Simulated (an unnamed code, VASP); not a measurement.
**MgO: VASP beside the unnamed code**

File POSCAR:

```
MgO
1.0
    0.0000000000      2.1351500000      2.1351500000
    2.1351500000      0.0000000000      2.1351500000
    2.1351500000      2.1351500000      0.0000000000
Mg O
1 1
Direct
    0.0000000000      0.0000000000      0.0000000000
    0.5000000000      0.5000000000      0.5000000000
```

File INCAR.step1:

```
SYSTEM = MgO
ALGO = Normal
EDIFF = 1E-5
ENCUT = 580
GGA = PE
GGA_COMPAT = .False.
ISMEAR = -1
LASPH = .True.
LCHARG = .False.
LREAL = .False.
LWAVE = .True.
NBANDS = 15
NELM = 120
PREC = Accurate
SIGMA = 0.01
```

The input INCAR.step2:

```
SYSTEM = MgO
ALGO = Normal
EDIFF = 1E-8
ENCUT = 580
GGA_COMPAT = .False.
ISIF = 2
ISMEAR = -1
ISTART = 1
LASPH = .True.
LCHARG = .False.
LEFG = .True.
LMIXTAU = .True.
LREAL = .False.
LWAVE = .False.
METAGGA = R2SCAN
NBANDS = 15
NELM = 120
PREC = Accurate
SIGMA = 0.01
```

The input KPOINTS:

```
k-points
0
Gamma
  11 11 11
  0 0 0
```

Input for the unnamed code:

```yaml
crystal:
  lattice:
    - [0.0, 2.13515, 2.13515]
    - [2.13515, 0.0, 2.13515]
    - [2.13515, 2.13515, 0.0]
  atoms:
    - { symbol: Mg, position: [0.0, 0.0, 0.0] }
    - { symbol: O, position: [0.5, 0.5, 0.5] }
kpoints:
  mp_grid: { grid: [11, 11, 11] }
  band_path:
    path:
      - [0.0, 0.0, 0.0]
      - [0.5, 0.0, 0.5]
      - [0.625, 0.25, 0.625]
      - [0.375, 0.375, 0.75]
      - [0.0, 0.0, 0.0]
      - [0.5, 0.5, 0.5]
      - [0.5, 0.25, 0.75]
      - [0.5, 0.0, 0.5]
    npoints: 5
scf:
  occupations: { method: fermi_dirac, width: 0.01 }
hamiltonian:
  xc: r2scan
  pseudopotentials: { kind: paw }
output:
  forces: true
  stress: true
  eigenvalues: true
  efg: { contact_densities: true }
```

Alike in both runs: task electric field gradients; functional r2SCAN; k mesh 11 × 11 × 11; occupations fermi-dirac, width 0.01 eV; no spin polarisation.

```csv
,VASP,unnamed code
version,VASP 6.6.1,unnamed code
potentials or method,"VASP PAW PBE potentials, release 64 (Mg_sv, O)","PAW with the unnamed code's default frozen-core files, scalar-relativistic"
plane-wave cutoff (eV),580,500
valence electrons in the cell,16,16
```

The unnamed code gave:

```
gap on the k mesh at the Fermi level (eV) : 5.22
```

Question: What did VASP give for the same quantities?

Answer: gap on the k mesh at the Fermi level (eV): 5.26.

VASP's potentials were made for PBE, not for r2SCAN.

Noted on VASP's run: the cutoff is short for stress, so the pressure is rough.

A closer look at the VASP input:

There is a fault in the input of the VASP run above. ENCUT = 580 eV leaves little margin over the default cutoff (ENMAX) of the Mg_sv potential. An incomplete basis shows most in the stress, where it acts as a false pressure (Pulay stress), and so also in a relaxed cell. The usual choice for stresses is about 1.3 times the largest ENMAX.

The run was repeated with this line in the INCAR, and nothing else changed:

```
ENCUT = 650
```

|  | first run | second run |
| --- | --- | --- |
| pressure (GPa) | -7.29 | -7.17 |
| gap on the k mesh (eV) | 5.26 | 5.25 |

Here the values hardly move, which could only be known by checking.

Both runs used VASP 6.6.1, the later one in a build with local bug fixes that don't change this comparison.

Command lines:

- VASP: `mpirun -np 1 vasp_std > vasp.out`
- unnamed code: `dft run input.yaml --threads 1 --pin off --max-ram 2048MiB --backend cpu --events-out ev --progress --plain --runs-dir out`
